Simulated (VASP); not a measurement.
# LiF (Fm-3m) in VASP: further runs

LiF is run at these levels: r2SCAN; tasks: elastic constants.

All numbers are computed with VASP 6.6.1; they aren't measurements. Logs are shortened: lines on timing, memory, paths and dates and some standing lists are left out, and cuts for length are marked.

### Step 1. The cell of the first run

It takes space group Fm-3m (No. 225, cubic). Conventional cell: a = 3.855 Å, b = 3.855 Å, c = 3.855 Å, α = 90.00°, β = 90.00°, γ = 90.00°. Li (site symmetry m-3m) has 6 F at 1.93 Å within 2.6 Å. F (site symmetry m-3m) has 6 Li at 1.93 Å within 2.6 Å.

### Step 2. Elastic constants, r2SCAN

INCAR

```
PREC = Accurate
ENCUT = 600
EDIFF = 1E-8
ISMEAR = 0
SIGMA = 0.01
LREAL = F
LASPH = T
NELM = 100
ALGO = Normal
ISIF = 3
LWAVE = F
LCHARG = F
METAGGA = R2SCAN
LMIXTAU = T
IBRION = 6
NFREE = 2
POTIM = 0.015
NSW = 1
```

KPOINTS

```
Automatic mesh
0
Gamma
  10 10 10
```

POSCAR

```
LiF
1.0
    0.0000000000      1.9272972392      1.9272972392
    1.9272972392      0.0000000000      1.9272972392
    1.9272972392      1.9272972392      0.0000000000
Li F
1 1
Direct
    0.0000000000      0.0000000000      0.0000000000
    0.5000000000      0.5000000000      0.5000000000
```

Potentials or basis: VASP PAW PBE potentials, release 64 (Li_sv, F).

Started as:

```
cat potpaw_PBE.64/Li_sv/POTCAR potpaw_PBE.64/F/POTCAR > POTCAR
mpirun -np 1 vasp_std > vasp.out
```

OUTCAR:

```text
PREC = Accurate
   ENCUT = 600
   EDIFF = 1E-8
   ISMEAR = 0
   LREAL = F
   LASPH = T
   NELM = 100
   ISIF = 3
   METAGGA = R2SCAN
   IBRION = 6
   NFREE = 2
   POTIM = 0.015
   NSW = 1

 ion  position               nearest neighbor table
   1  0.000  0.000  0.000-   2 1.93   2 1.93   2 1.93   2 1.93   2 1.93   2 1.93
   2  0.500  0.500  0.500-   1 1.93   1 1.93   1 1.93   1 1.93   1 1.93   1 1.93

  LATTYP: Found a face centered cubic cell.
 ALAT       =     3.8545944784

  Lattice vectors:

 A1 = (   0.0000000000,   1.9272972392,   1.9272972392)
 A2 = (   1.9272972392,   0.0000000000,   1.9272972392)
 A3 = (   1.9272972392,   1.9272972392,   0.0000000000)

Analysis of symmetry for initial positions (statically):
=====================================================================
 Subroutine PRICEL returns:
 Original cell was already a primitive cell.

 Routine SETGRP: Setting up the symmetry group for a
 face centered cubic supercell.

 Subroutine GETGRP returns: Found 48 space group operations
 (whereof 48 operations were pure point group operations)
 out of a pool of 48 trial point group operations.

The static configuration has the point symmetry O_h .

Analysis of symmetry for dynamics (positions and initial velocities):
=====================================================================
 Subroutine PRICEL returns:
 Original cell was already a primitive cell.

 Routine SETGRP: Setting up the symmetry group for a
 face centered cubic supercell.

 Subroutine GETGRP returns: Found 48 space group operations
 (whereof 48 operations were pure point group operations)
 out of a pool of 48 trial point group operations.

The dynamic configuration has the point symmetry O_h .

 Subroutine INISYM returns: Found 48 space group operations
 (whereof 48 operations are pure point group operations),
 and found     1 'primitive' translations

----------------------------------------------------------------------------------------

                                     Primitive cell

  volume of cell :      14.3178

  direct lattice vectors                    reciprocal lattice vectors
     0.000000000  1.927297239  1.927297239    -0.259430663  0.259430663  0.259430663
     1.927297239  0.000000000  1.927297239     0.259430663 -0.259430663  0.259430663
     1.927297239  1.927297239  0.000000000     0.259430663  0.259430663 -0.259430663

  length of vectors
     2.725609894  2.725609894  2.725609894     0.449347089  0.449347089  0.449347089

  position of ions in fractional coordinates (direct lattice)
     0.000000000  0.000000000  0.000000000
     0.500000000  0.500000000  0.500000000

  ion indices of the primitive-cell ions
   primitive index   ion index
                 1           1
                 2           2

----------------------------------------------------------------------------------------

 KPOINTS: Automatic mesh

Automatic generation of k-mesh.
 Grid dimensions read from file:
 generate k-points for:   10   10   10

 Generating k-lattice:

  Cartesian coordinates                     Fractional coordinates (reciprocal lattice)
    -0.025943066  0.025943066  0.025943066     0.100000000  0.000000000  0.000000000
     0.025943066 -0.025943066  0.025943066     0.000000000  0.100000000  0.000000000
     0.025943066  0.025943066 -0.025943066     0.000000000  0.000000000  0.100000000

  Length of vectors
     0.044934709  0.044934709  0.044934709

  Shift w.r.t. Gamma in fractional coordinates (k-lattice)
     0.000000000  0.000000000  0.000000000

 Subroutine IBZKPT returns following result:
 ===========================================

 Found     47 irreducible k-points:

 Following reciprocal coordinates:
            Coordinates               Weight
  0.000000  0.000000  0.000000      1.000000
  0.100000  0.000000  0.000000      8.000000
  0.200000  0.000000  0.000000      8.000000
  0.300000  0.000000  0.000000      8.000000
[... 54 lines left out ...]
   ISMEAR =     0;   SIGMA  =   0.01  broadening in eV -4-tet -1-fermi 0-gaus
   EFERMI_NEDOS =   21; number of points for ismear=-14 and -15
   IALGO  =     38    algorithm
   IMIX   =      4    mixing-type and parameters
     AMIX     =   0.40;   BMIX     =  1.00
     AMIX_MAG =   1.60;   BMIX_MAG =  1.00
  volume/ion in A,a.u.               =       7.16        48.31
  Fermi-wavevector in a.u.,A,eV,Ry     =   1.452500  2.744827 28.704975  2.109756
  Thomas-Fermi vector in A             =   2.569875
   LORBIT       =      0    0 simple, 1 ext, 2 COOP (PROOUT), +10 PAW based schemes
   METAGGA = R2SCAN    functional components
   LHFCALC =     F    Hartree Fock is set to
   AEXX    =    0.0000 exact exchange contribution
   IVDW    =     0    specifies the selected vdW correction
   LEPSILON=     F    determine dielectric tensor
   LRPA    =     F    only Hartree local field effects (RPA)
 finite differences with symmetry
 non-spin polarized calculation
 Gauss-broadening in eV      SIGMA  =   0.01
  energy-cutoff  :      600.00
  volume of cell :       14.32
 maximum number of plane-waves:       531
 NGX is ok and might be reduce to    24
   NGX = 11   NGY = 11   NGZ = 11

--------------------------------------- Ionic step        1  -------------------------------------------

 number of electron      10.0000003 magnetization

 Free energy of the ion-electron system (eV)
  ---------------------------------------------------
  ext. energy  EPLUGINS =         0.00000000
  ---------------------------------------------------
  free energy    TOTEN  =       -11.86291015 eV

  energy without entropy =      -11.86291015  energy(sigma->0) =      -11.86291015

------------------------ aborting loop because EDIFF is reached ----------------------------------------

  FORCE on cell =-STRESS in cart. coord.  units (eV):
  Direction    XX          YY          ZZ          XY          YZ          ZX
  --------------------------------------------------------------------------------------
  -------------------------------------------------------------------------------------
  Total        0.8144868      0.8144868      0.8144868      0.0000000     -0.0000000      0.0000000
  in kB       91.1419934     91.1419934     91.1419934      0.0000000     -0.0000000      0.0000000
  external PRESSURE =      91.1419934 kB  Pullay stress =       0.0000000 kB
[... 89 lines left out ...]
  FREE ENERGIE OF THE ION-ELECTRON SYSTEM (eV)
  ---------------------------------------------------
  free  energy   TOTEN  =       -11.8480586397 eV

  energy  without entropy=      -11.8480586397  energy(sigma->0) =      -11.84805864

[... ionic steps 4 to 14 ...]

--------------------------------------- Ionic step       15  -------------------------------------------

 number of electron      10.0000001 magnetization

------------------------ aborting loop because EDIFF is reached ----------------------------------------
[... 67 lines left out ...]
--------------------------------------- Ionic step       17  -------------------------------------------

 number of electron      10.0000003 magnetization

 Free energy of the ion-electron system (eV)
  ---------------------------------------------------
  ext. energy  EPLUGINS =         0.00000000
  ---------------------------------------------------
  free energy    TOTEN  =       -11.86251031 eV

  energy without entropy =      -11.86251031  energy(sigma->0) =      -11.86251031

 E-fermi :  -0.6608     XC(G=0): -11.2612

 val. band max:       -0.7815866953   @ k =   0.0000   0.0000   0.0000
 cond. band min:      10.8511517263   @ k =   0.0000   0.0000   0.0000
 fundamental gap:     11.6327384216
 Fermi energy:        -0.6608375428

 k-point     1 :       0.0000    0.0000    0.0000
  band No.  band energies     occupation
      1     -42.6138      2.00000
      2     -22.2627      2.00000
      3      -0.7820      2.00000
      4      -0.7816      2.00000
      5      -0.7816      2.00000
      6      10.8512      0.00000
      7      26.0483      0.00000
      8      26.0484      0.00000
      9      26.0584      0.00000
[... 265 lines left out ...]
 k-point    24 :       0.4000    0.3000    0.0000
  band No.  band energies     occupation
      1     -42.5109      2.00000
      2     -21.6158      2.00000
      3      -3.5228      2.00000
      4      -1.8487      2.00000
      5      -1.7168      2.00000
      6      14.8753      0.00000
      7      17.9435      0.00000
      8      20.9548      0.00000
      9      22.6344      0.00000

 [... further k-points ...]

------------------------ aborting loop because EDIFF is reached ----------------------------------------

  FORCE on cell =-STRESS in cart. coord.  units (eV):
  Direction    XX          YY          ZZ          XY          YZ          ZX
  --------------------------------------------------------------------------------------
  -------------------------------------------------------------------------------------
  Total        0.8180385      0.8137044      0.8137044      0.0000000      0.0000000     -0.0000000
  in kB       91.5394344     91.0544502     91.0544502      0.0000000      0.0000000     -0.0000000
  external PRESSURE =      91.2161116 kB  Pullay stress =       0.0000000 kB
[... 17 lines left out ...]
  FREE ENERGIE OF THE ION-ELECTRON SYSTEM (eV)
  ---------------------------------------------------
  free  energy   TOTEN  =       -11.8625103053 eV

  energy  without entropy=      -11.8625103053  energy(sigma->0) =      -11.86251031

 INTERNAL STRAIN TENSORS FROM STRAINED CELLS
 ============================================

 INTERNAL STRAIN TENSOR FOR ION    1 for displacements in x,y,z  (eV/Angst):
          X           Y           Z          XY          YZ          ZX
  --------------------------------------------------------------------------------
  x     0.00000     0.00000     0.00000     0.00000     0.00000     0.00000
  y     0.00000    -0.00000     0.00000     0.00000     0.00000    -0.00000
  z    -0.00000    -0.00000     0.00000     0.00000    -0.00000    -0.00000

 INTERNAL STRAIN TENSORS FROM DISPLACED ATOMS
 ============================================

 INTERNAL STRAIN TENSOR FOR ION    1 for displacements in x,y,z  (eV/Angst):
          X           Y           Z          XY          YZ          ZX
  --------------------------------------------------------------------------------
  x     0.00000     0.00000     0.00000     0.00000     0.00000     0.00000
  y     0.00000     0.00000     0.00000     0.00000     0.00000     0.00000
  z     0.00000     0.00000     0.00000     0.00000     0.00000     0.00000

 INTERNAL STRAIN TENSOR FOR ION    2 for displacements in x,y,z  (eV/Angst):
          X           Y           Z          XY          YZ          ZX
  --------------------------------------------------------------------------------
  x     0.00000     0.00000     0.00000     0.00000     0.00000     0.00000
  y     0.00000     0.00000     0.00000     0.00000     0.00000     0.00000
  z     0.00000     0.00000     0.00000     0.00000     0.00000     0.00000

 Eigenvectors and eigenvalues of the dynamical matrix
 ----------------------------------------------------

   1 f  =   11.842030 THz    74.405667 2PiTHz  395.007595 cm-1    48.974678 meV
             X         Y         Z           dx          dy          dz
      0.000000  0.000000  0.000000     0.000000    0.852443    0.000000
      1.927297  1.927297  1.927297    -0.000000   -0.522820    0.000000
[... 21 lines left out ...]
   6 f/i=    0.050706 THz     0.318595 2PiTHz    1.691371 cm-1     0.209703 meV
             X         Y         Z           dx          dy          dz
      0.000000  0.000000  0.000000     0.477460   -0.213009    0.000000
      1.927297  1.927297  1.927297     0.778484   -0.347306    0.000000

--------------------------------------------------------------------------------------------------------

 ELASTIC MODULI CONTR FROM IONIC RELAXATION (kBar)
 Direction    XX          YY          ZZ          XY          YZ          ZX
 --------------------------------------------------------------------------------
 XX           0.0000      0.0000      0.0000      0.0000      0.0000      0.0000
 YY           0.0000      0.0000      0.0000      0.0000      0.0000      0.0000
 ZZ           0.0000      0.0000      0.0000      0.0000      0.0000      0.0000
 XY           0.0000      0.0000      0.0000      0.0000      0.0000      0.0000
 YZ           0.0000      0.0000      0.0000      0.0000      0.0000      0.0000
 ZX           0.0000      0.0000      0.0000      0.0000      0.0000      0.0000
 --------------------------------------------------------------------------------

 TOTAL ELASTIC MODULI (kBar)
 Direction    XX          YY          ZZ          XY          YZ          ZX
 --------------------------------------------------------------------------------
 XX        2218.1360    454.3575    454.3575     -0.0000      0.0000      0.0000
 YY         454.3575   2218.1360    454.3575     -0.0000      0.0000      0.0000
 ZZ         454.3575    454.3575   2218.1360      0.0000     -0.0000     -0.0000
 XY          -0.0000     -0.0000      0.0000    718.1479     -0.0000      0.0000
 YZ           0.0000      0.0000     -0.0000     -0.0000    718.1479      0.0000
 ZX           0.0000      0.0000     -0.0000      0.0000      0.0000    718.1479
 --------------------------------------------------------------------------------
```

It took 21 min on 1 thread of Intel Xeon Platinum 8259CL at 2.50GHz (Skylake/Cascade Lake), shared host; peak memory 0.22 GiB.

Results:

- Elastic constants C11, C12, C44: 222, 45, 72 GPa
- Voigt bulk modulus: 104 GPa
- Highest phonon frequency at Γ, LO-TO splitting left out: 395 cm⁻¹

Phonon frequencies in cm⁻¹ (negative: imaginary):
```csv
q point,frequencies
"(0.000, 0.000, 0.000)",-2 -2 -2 395 395 395
```

Elastic tensor in Voigt notation (GPa, in the Cartesian axes of the cell as first typed):
```
222  45  45   0   0   0
 45 222  45   0   0   0
 45  45 222   0   0   0
  0   0   0  72   0   0
  0   0   0   0  72   0
  0   0   0   0   0  72
```

Clamped-ion elastic tensor (GPa):
```
222  45  45   0   0   0
 45 222  45   0   0   0
 45  45 222   0   0   0
  0   0   0  72   0   0
  0   0   0   0  72   0
  0   0   0   0   0  72
```

Caveat: the cell is under stress, which shifts elastic constants; the cutoff is under 1.25 times the usual one of these potentials, so pressure, stress and relaxed cells hold a basis-set (Pulay) error; the PAW data sets were made with another functional, which shifts forces and pressure a little.

### Step 3. Elastic constants, r2SCAN

This run uses another cell than the first one, of 7.35 Å³/atom.

INCAR

```
SYSTEM = LiF
PREC = Accurate
ENCUT = 600
EDIFF = 1E-8
ISMEAR = 0
SIGMA = 0.01
LREAL = .FALSE.
LASPH = .TRUE.
NELM = 100
ALGO = Normal
ISIF = 3
LWAVE = .FALSE.
LCHARG = .FALSE.
METAGGA = R2SCAN
LMIXTAU = .TRUE.
NBANDS = 12
IBRION = 6
NFREE = 2
POTIM = 0.015
NSW = 1
```

KPOINTS

```
regular mesh
0
G
  10 10 10
  0 0 0
```

POSCAR

```
LiF
1.0
    0.0000000000      1.9446355430      1.9446355430
    1.9446355430      0.0000000000      1.9446355430
    1.9446355430      1.9446355430      0.0000000000
Li F
1 1
Direct
    0.0000000000      0.0000000000      0.0000000000
    0.5000000000      0.5000000000      0.5000000000
```

Potentials or basis: VASP PAW PBE potentials, release 64 (Li_sv, F).

Started as:

```
cat potpaw_PBE.64/Li_sv/POTCAR potpaw_PBE.64/F/POTCAR > POTCAR
mpirun -np 1 vasp_std > vasp.out
```

Run time: 19 min. Hardware: 1 thread of Intel Xeon Platinum 8488C (Sapphire Rapids), shared host; peak memory 0.24 GiB.

Results (log left out):

```yaml
Elastic_constants_C11_C12_C44: 197, 46, 68 GPa
Voigt_bulk_modulus: 96 GPa
Highest_phonon_frequency_at_Γ_LO-TO_splitting_left_out: 407 cm⁻¹
```

Phonon frequencies in cm⁻¹ (negative: imaginary):
| q point | frequencies |
| --- | --- |
| (0.000, 0.000, 0.000) | -16 -16 -16 407 407 407 |

Elastic tensor in Voigt notation (GPa, in the Cartesian axes of the cell as first typed):
```
197  46  46   0   0   0
 46 197  46   0   0   0
 46  46 197   0   0   0
  0   0   0  68   0   0
  0   0   0   0  68   0
  0   0   0   0   0  68
```

Clamped-ion elastic tensor (GPa):
```
197  46  46   0   0   0
 46 197  46   0   0   0
 46  46 197   0   0   0
  0   0   0  68   0   0
  0   0   0   0  68   0
  0   0   0   0   0  68
```

Caveat: the cell is under stress, which shifts elastic constants; the cutoff is under 1.25 times the usual one of these potentials, so pressure, stress and relaxed cells hold a basis-set (Pulay) error; some modes are imaginary; the PAW data sets were made with another functional, which shifts forces and pressure a little.

Follow-up:

A setting needs another look in the VASP runs behind these results. r²SCAN is sensitive to the real-space grid, which ENCUT sets, and second derivatives magnify grid errors. So frequencies from this cutoff have to be checked at higher ones.

Each run in the table below was done again with the change shown and all else as before, and then once more to test whether that is enough.

| run | change | quantity | first run | second run | third run |
| --- | --- | --- | --- | --- | --- |
| LiF, r2SCAN, 10×10×10 mesh, input cell of 7.16 Å³ per atom | ENCUT 600 → 900, then ENCUT 1200 | highest mode of the calculated cell (cm⁻¹) | 395 | 441 | 432 |
| LiF, r2SCAN, 10×10×10 mesh, input cell of 7.35 Å³ per atom | ENCUT 600 → 900, then ENCUT 1200 | highest mode of the calculated cell (cm⁻¹) | 407 | 398 | 423 |

The first change moves the values by up to 46 cm⁻¹, and the next by up to 25 cm⁻¹, which is a guide to the uncertainty that this setting still leaves.

All runs used VASP 6.6.1, the later ones in a build with local bug fixes that don't change this comparison. The second runs took 35 min to 60 min each on one core of an Intel Xeon, on a shared host.
